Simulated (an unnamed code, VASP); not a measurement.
# Cs2CoAgF6: VASP beside the unnamed code, part 2 of 2

Aim: how closely do two programs agree when they are given the same cell, functional and k mesh? The cell is taken from a series of runs on this material, whose earlier steps may have relaxed, scaled, displaced or heated it; both programs get it as it stands.

VASP 6.6.1 and the unnamed code.

So far: The structure; the unnamed code: G0W0 gap, PBE.

In doubt: one-shot GW on d or f shells is unsure (step 2), so the values of those runs are not to be relied on.

**3. VASP: G0W0 gap, PBE**

Level of this step: G0W0 on PBE, no spin polarisation; plane waves and PAW (Cs_sv_GW, Co_sv_GW, Ag_sv_GW, F_GW) (VASP).

The same cell, functional and mesh now go to VASP, with its own data sets.

Lines of VASP's logs that name or quote its potential files are left out.

The run reads the wave functions of an earlier VASP run, which isn't shown here.

INCAR reads:

```
SYSTEM = Cs2CoAgF6
PREC = Accurate
ENCUT = 520
ISMEAR = 0
SIGMA = 0.01
LREAL = .FALSE.
GGA = PE
NBANDS = 721
LASPH = .TRUE.
ALGO = EVGW0
NELMGW = 1
ENCUTGW = 140
NOMEGA = 64
PRECFOCK = Fast
NBANDSGW = 56
LWAVE = .FALSE.
LCHARG = .FALSE.
```

POSCAR reads:

```
Cs2CoAgF6
1.0
    0.0000000000      4.2940504911      4.2940504911
    4.2940504911      0.0000000000      4.2940504911
    4.2940504911      4.2940504911      0.0000000000
Cs Co Ag F
2 1 1 6
Direct
    0.2500000000      0.2500000000      0.2500000000
    0.7500000000      0.7500000000      0.7500000000
    0.0000000000      0.0000000000      0.0000000000
    0.5000000000      0.5000000000      0.5000000000
    0.2191786210      0.2191786210      0.7808213790
    0.2191786210      0.7808213790      0.7808213790
    0.7808213790      0.7808213790      0.2191786210
    0.2191786210      0.7808213790      0.2191786210
    0.7808213790      0.2191786210      0.7808213790
    0.7808213790      0.2191786210      0.2191786210
```

KPOINTS reads:

```
Automatic mesh
0
Gamma
2 2 2
0 0 0
```

The projector-augmented-wave data sets are Cs_sv_GW, Co_sv_GW, Ag_sv_GW and F_GW (PBE family, release 64).

The run is started by

```sh
> export OMP_NUM_THREADS=4
> mpirun -np 1 vasp_std
```

Numbers of over 12 decimals in the logs are rounded to 6 here.

Output:

```text
[banner, memory and clock lines left out]
running    1 mpi-ranks, on    1 nodes
 distrk:  each k-point on    1 cores,    1 groups
 distr:  one band on    1 cores,    1 groups
 Offloading initialized ...    1 GPUs detected
 POSCAR found type information on POSCAR CsCoAgF
 POSCAR found :  4 types and      10 ions
|                                                                             |
|           W    W    AA    RRRRR   N    N  II  N    N   GGGG   !!!           |
|           W    W   A  A   R    R  NN   N  II  NN   N  G    G  !!!           |
|           W    W  A    A  R    R  N N  N  II  N N  N  G       !!!           |
|           W WW W  AAAAAA  RRRRR   N  N N  II  N  N N  G  GGG   !            |
|           WW  WW  A    A  R   R   N   NN  II  N   NN  G    G                |
|           W    W  A    A  R    R  N    N  II  N    N   GGGG   !!!           |
|                                                                             |
|     The default for ENCUTGWSOFT is different in this version of VASP.       |
|     please manually set ENCUTGWSOFT =140 in the INCAR file.                 |
|                                                                             |

 LDA part: xc-table for (Slater+PW92), standard interpolation
 found WAVECAR, reading the header
 POSCAR, INCAR and KPOINTS ok, starting setup
 FFT: planning ... GRIDC
 FFT: planning ... GRID_SOFT
 FFT: planning ... GRID
 reading WAVECAR
 the WAVECAR file was read successfully
 initial charge from wavefunction

 The Fermi energy was updated, please check that it is located mid-gap
 values below the HOMO (VB) or above the LUMO (CB) will cause erroneous energies
 E-fermi :   3.2168

 calculate exact exchange contribution
 the WAVEDER file was read successfully
|                                                                             |
|           W    W    AA    RRRRR   N    N  II  N    N   GGGG   !!!           |
|           W    W   A  A   R    R  NN   N  II  NN   N  G    G  !!!           |
|           W    W  A    A  R    R  N N  N  II  N N  N  G       !!!           |
|           W WW W  AAAAAA  RRRRR   N  N N  II  N  N N  G  GGG   !            |
|           WW  WW  A    A  R   R   N   NN  II  N   NN  G    G                |
|           W    W  A    A  R    R  N    N  II  N    N   GGGG   !!!           |
|                                                                             |
|     Automatic setting of frequency mesh for GW failed. Frequency mesh       |
|     properly not suitable for determining QP energies. Consider             |
|     increasing number of kpoints.                                           |
|                                                                             |

energies w=
    0.000    0.000    1.033    0.000    2.064    0.000    3.090    0.000
    4.109    0.000    5.120    0.000    6.122    0.000    7.112    0.000
    8.090    0.000    9.055    0.000   10.008    0.000   10.947    0.000
   11.873    0.000   12.788    0.000   13.690    0.000   14.583    0.000
   15.465    0.000   16.340    0.000   17.208    0.000   18.070    0.000
   18.929    0.000   19.785    0.000   20.641    0.000   21.499    0.000
   22.361    0.000   23.228    0.000   24.103    0.000   24.988    0.000
   25.886    0.000   26.800    0.000   27.732    0.000   28.686    0.000
   29.665    0.000   30.673    0.000   31.714    0.000   32.793    0.000
   33.916    0.000   35.088    0.000   36.316    0.000   37.607    0.000
   38.972    0.000   40.418    0.000   41.960    0.000   43.610    0.000
   45.385    0.000   47.305    0.000   49.392    0.000   51.674    0.000
   54.187    0.000   56.972    0.000   60.081    0.000   63.580    0.000
   67.555    0.000   72.113    0.000   77.400    0.000   83.609    0.000
   91.010    0.000   99.982    0.000  111.086    0.000  125.174    0.000
  143.623    0.000  168.799    0.000  205.144    0.000  262.099    0.000
 responsefunction array rank=     609
 LDA part: xc-table for (Slater+PW92), standard interpolation

 allocating  64 responsefunctions rank=   609
 shmem allocating  64 responsefunctions rank=   609
 response function shared by NCSHMEM nodes    1
 Doing            64  frequencies on each core in blocks of            64
NQ=   1    0.0000    0.0000    0.0000,
|.........|.........|.........|.........|.........|.........|.........|.........
 performed        759000 updates of chi_q(r,r)
 total number of BLAS operations       2252.35 Gflops
NQ=   2    0.5000    0.0000    0.0000,
|.........|.........|.........|.........|.........|.........|.........|.........
 performed       1921000 updates of chi_q(r,r)
 total number of BLAS operations       5381.89 Gflops
NQ=   3    0.5000    0.5000    0.0000,
|.........|.........|.........|.........|.........|.........|.........|.........
 performed       3003000 updates of chi_q(r,r)
 total number of BLAS operations       8375.00 Gflops
 resolving degeneracies of screened two electron integrals

 calculate QP shifts <psi_nk| G(iteration)W_0 |psi_nk>: iteration 1
 entering main loop
```

OUTCAR, selected parts (step 3):

```text
ion  position               nearest neighbor table
   1  0.250  0.250  0.250-
   2  0.750  0.750  0.750-
   3  0.000  0.000  0.000-   5 1.88   6 1.88   7 1.88   8 1.88   9 1.88  10 1.88
   4  0.500  0.500  0.500-
   5  0.219  0.219  0.781-   3 1.88
   6  0.219  0.781  0.781-   3 1.88
   7  0.781  0.781  0.219-   3 1.88
   8  0.219  0.781  0.219-   3 1.88
   9  0.781  0.219  0.781-   3 1.88
  10  0.781  0.219  0.219-   3 1.88

  LATTYP: Found a face centered cubic cell.
 ALAT       =     8.5881009822

 Subroutine GETGRP returns: Found 48 space group operations
 (whereof 48 operations were pure point group operations)

The static configuration has the point symmetry O_h .

 Found      3 irreducible k-points:

   k-points           NKPTS =      3   k-points in BZ     NKDIM =      8   number of bands    NBANDS=    721

   dimension x,y,z NGX =    48 NGY =   48 NGZ =   48
   dimension x,y,z NGXF=    96 NGYF=   96 NGZF=   96

   ENCUT  =  520.0 eV  38.22 Ry    6.18 a.u.  11.29 11.29 11.29*2*pi/ulx,y,z

   NELECT =      96.0000    total number of electrons

  energy-cutoff  :      520.00
  volume of cell :      158.35
      direct lattice vectors                 reciprocal lattice vectors
     0.000000000  4.294050491  4.294050491    -0.116440177  0.116440177  0.116440177
     4.294050491  0.000000000  4.294050491     0.116440177 -0.116440177  0.116440177
     4.294050491  4.294050491  0.000000000     0.116440177  0.116440177 -0.116440177

 k-points in reciprocal lattice and weights: Automatic mesh
   0.00000000  0.00000000  0.00000000       0.125
   0.50000000  0.00000000  0.00000000       0.500
   0.50000000  0.50000000  0.00000000       0.375

 E-fermi :   3.2168

 QP shifts <psi_nk| G(iteration)W_0 |psi_nk>: iteration 1
 for sc-GW calculations column KS-energies equals QP-energies in previous step
 and V_xc(KS)=  KS-energies - (<T + V_ion + V_H > + <T+V_H+V_ion>^1  + <V_x>^1)
 k-point   1 :       0.0000    0.0000    0.0000
  band No.  KS-energies  QP-energies   sigma(KS)   V_xc(KS)     V^pw_x(r,r')   Z            occupation Imag(sigma)
    ...
     45       1.2353      -0.0171     -26.5761     -24.9300     -30.2025       0.7608       2.0000       0.6018
     46       2.7486       1.8767     -29.3413     -28.0937     -36.9806       0.6989       2.0000       0.8136
     47       2.7486       1.8767     -29.3413     -28.0937     -36.9806       0.6989       2.0000       0.8136
     48       2.7486       1.8767     -29.3413     -28.0937     -36.9806       0.6989       2.0000       0.8136
     49       4.6145       6.5342     -25.5088     -28.1821     -20.5298       0.7181       0.0000      -0.5984
     50       4.6145       6.5342     -25.5088     -28.1821     -20.5298       0.7181       0.0000      -0.5984
     51       5.9080       6.8259     -10.9742     -12.0761      -6.8930       0.8330       0.0000      -0.3423
     52       9.0830       9.8975      -7.5971      -8.5466      -4.0280       0.8578       0.0000      -0.2971
    ...

 k-point   2 :       0.5000    0.0000    0.0000
  band No.  KS-energies  QP-energies   sigma(KS)   V_xc(KS)     V^pw_x(r,r')   Z            occupation Imag(sigma)
    ...
     45       1.7821       0.3750     -26.7268     -24.8626     -31.1965       0.7548       2.0000       0.5575
     46       2.6208       1.7835     -29.3631     -28.1592     -37.2469       0.6956       2.0000       0.8644
     47       2.6728       1.8333     -29.3508     -28.1452     -37.1641       0.6964       2.0000       0.8443
     48       2.6728       1.8333     -29.3508     -28.1452     -37.1641       0.6964       2.0000       0.8443
     49       4.1963       6.2324     -24.7164     -27.5728     -19.0506       0.7129       0.0000      -0.5962
     50       4.1963       6.2324     -24.7164     -27.5728     -19.0506       0.7129       0.0000      -0.5962
     51       6.8977       7.9695     -12.3051     -13.6037      -8.2729       0.8253       0.0000      -0.3961
     52       9.8200      10.7653      -9.9313     -11.0519      -5.9314       0.8436       0.0000      -0.3627
    ...

 k-point   3 :       0.5000    0.5000    0.0000
  band No.  KS-energies  QP-energies   sigma(KS)   V_xc(KS)     V^pw_x(r,r')   Z            occupation Imag(sigma)
    ...
     45       1.3929      -0.0966     -26.4197     -24.4664     -30.7688       0.7625       2.0000       0.6390
     46       2.6497       1.7907     -29.3338     -28.1027     -37.0876       0.6977       2.0000       0.8447
     47       2.6897       1.8538     -29.5370     -28.3338     -37.4200       0.6948       2.0000       0.8484
     48       2.6897       1.8538     -29.5370     -28.3338     -37.4200       0.6948       2.0000       0.8484
     49       3.6849       5.5298     -22.3823     -24.9215     -16.8449       0.7266       0.0000      -0.5046
     50       4.6171       6.5438     -25.5240     -28.2068     -20.5335       0.7182       0.0000      -0.5999
     51       7.5253       8.9754     -14.8511     -16.6300     -10.4548       0.8151       0.0000      -0.5681
     52       9.4422      10.3844      -9.7846     -10.9029      -6.1944       0.8425       0.0000      -0.3323
    ...
```

This run has no spin polarisation, so a moment on Co, if there is one, isn't seen.

**4. Side by side**

Known differences besides the potentials themselves: fixed occupations in the unnamed code, narrow Gaussian smearing in VASP; the cutoff is 420 eV in the unnamed code and 520 eV in VASP; the unnamed code integrates over frequency by contour deformation, VASP on a grid of NOMEGA points; the unnamed code's G0W0 levels solve the quasiparticle equation, VASP's are linearised. Total energies have different zeros and are not compared.

Both answers:

| quantity | unnamed code | VASP | difference |
| --- | --- | --- | --- |
| G0W0 gap on the mesh (eV) | 2.71 | 3.65 | -0.94 |
| Kohn-Sham gap under it (eV) | 0.94 | 0.94 | 0.00 |

VASP's log warns that its frequency grid doesn't suit quasiparticle energies on this mesh.

**5. Results**

```json
{"difference in G0W0 gap on the mesh (G0W0 gap, PBE)": "-0.94 eV"}
```

The difference in G0W0 gap on the mesh is -0.94 eV (G0W0 gap, PBE). Part of the difference in the G0W0 gap can come from VASP's linearised levels. How closely two codes agree says nothing of how well the functional describes the real material.

**Correction: the frequency grid was too coarse**

The log of VASP's run of step 3 flags a fault:

```text
 -----------------------------------------------------------------------------
|                                                                             |
|           W    W    AA    RRRRR   N    N  II  N    N   GGGG   !!!           |
|           W    W   A  A   R    R  NN   N  II  NN   N  G    G  !!!           |
|           W    W  A    A  R    R  N N  N  II  N N  N  G       !!!           |
|           W WW W  AAAAAA  RRRRR   N  N N  II  N  N N  G  GGG   !            |
|           WW  WW  A    A  R   R   N   NN  II  N   NN  G    G                |
|           W    W  A    A  R    R  N    N  II  N    N   GGGG   !!!           |
|                                                                             |
|     Automatic setting of frequency mesh for GW failed. Frequency mesh       |
|     properly not suitable for determining QP energies. Consider             |
|     increasing number of kpoints.                                           |
|                                                                             |
 -----------------------------------------------------------------------------
```

NOMEGA = 64 has to cover frequencies up to 262 eV, and near 10 eV its points are 0.95 eV apart. Its first step, 1.03 eV, is too large beside a starting gap of 0.94 eV. The warning suggests more k points, but the grid itself can be refined on the same mesh. A coarse grid also brings a wide broadening, because the default CSHIFT goes as OMEGAMAX/NOMEGA, and that shifts the quasiparticle levels.

The cure is more frequencies, with the end of the grid's dense part (OMEGAMAX) set by hand. CSHIFT is fixed as well, or the broadening would change with every grid. After a fresh ground state and empty bands, the GW step runs with these changes:

```diff
-NBANDS = 721
+NBANDS = 722
-NOMEGA = 64
+NOMEGA = 384
+MAXMEM = 1400
+OMEGAMAX = 30
+CSHIFT = 0.2
```

MAXMEM only caps each rank's memory. NBANDS is rounded up to a multiple of the ranks. Started by `mpirun -np 19 vasp_std`, it gives these band edges in OUTCAR:

```text
 k-point   1 :       0.0000    0.0000    0.0000
  band No.  KS-energies  QP-energies   sigma(KS)   V_xc(KS)     V^pw_x(r,r')   Z            occupation Imag(sigma)
    ...
     48       2.7486       2.3005     -28.8281     -28.0941     -36.9806       0.6104       2.0000       0.1275
    ...
 k-point   3 :       0.5000    0.5000    0.0000
  band No.  KS-energies  QP-energies   sigma(KS)   V_xc(KS)     V^pw_x(r,r')   Z            occupation Imag(sigma)
    ...
     49       3.6849       5.1605     -22.6913     -24.9219     -16.8450       0.6615       0.0000      -0.0803
```

All runs of the test:

| run | NOMEGA | OMEGAMAX (eV) | CSHIFT (eV) | spacing near 10 eV (eV) | grid warning | gap (eV) |
| --- | --- | --- | --- | --- | --- | --- |
| first run | 64 | default | default | 0.95 | yes | 3.653 |
| the same again | 64 | default | default | 0.95 | yes | 3.653 |
| test | 192 | 30 | 0.4 | 0.30 | no | 2.894 |
| test | 192 | 30 | 0.2 | 0.30 | no | 2.862 |
| rerun | 384 | 30 | 0.2 | 0.15 | no | 2.860 |
| test | 384 | 30 | 0.1 | 0.15 | no | 2.815 |

Doubling the grid from 192 to 384 points moves the gap by 2 meV, and the warning is gone. Halving the broadening from 0.4 to 0.2 eV moves it by 32 meV, and halving it again by 45 meV. So the frequency integration is still uncertain by about 0.10 eV. The first run was on 1 × NVIDIA H100 80GB HBM3 (shared with other runs) with 1 MPI rank × 4 threads of AMD EPYC 7R13 (Zen 3), shared host. The new runs used another build of VASP 6.6.1, on 19 MPI ranks of AMD EPYC (Zen 5) in a virtual machine, shared host.

The quasiparticle gap on this mesh is 2.86 eV, not 3.65 eV: the first grid put it 0.79 eV (28 %) too high. The GW correction to the starting gap is +1.92 eV in place of +2.72 eV. The smallest direct gap goes from 3.68 to 2.87 eV. Any other number that rests on VASP's first quasiparticle levels is still that of the coarse grid. The reruns keep the bands, response cutoff and k mesh of the first, so they say nothing about convergence in those.

Beside the unnamed code, whose run is unchanged:

| quantity (eV) | unnamed code | VASP, first | VASP, rerun | difference, first | difference, rerun |
| --- | --- | --- | --- | --- | --- |
| G0W0 gap | 2.71 | 3.65 | 2.86 | -0.94 | -0.15 |

The two programs' G0W0 gaps were 0.94 eV apart, and now are 0.15 eV apart. Most of the first difference came from VASP's frequency grid.

[Lines on the potential files, build, host, timing and source positions are cut from VASP's logs without a mark.]

[Logs are printed without paths, hosts, clocks, repeated set-up lines and the standing remarks that a program may print on its own settings, such as how far it seeks lower states.]

[Hosts, paths, dates, database ids (printed as entryN), source tags and the programs' standing remarks are cut or masked in the printed files.]
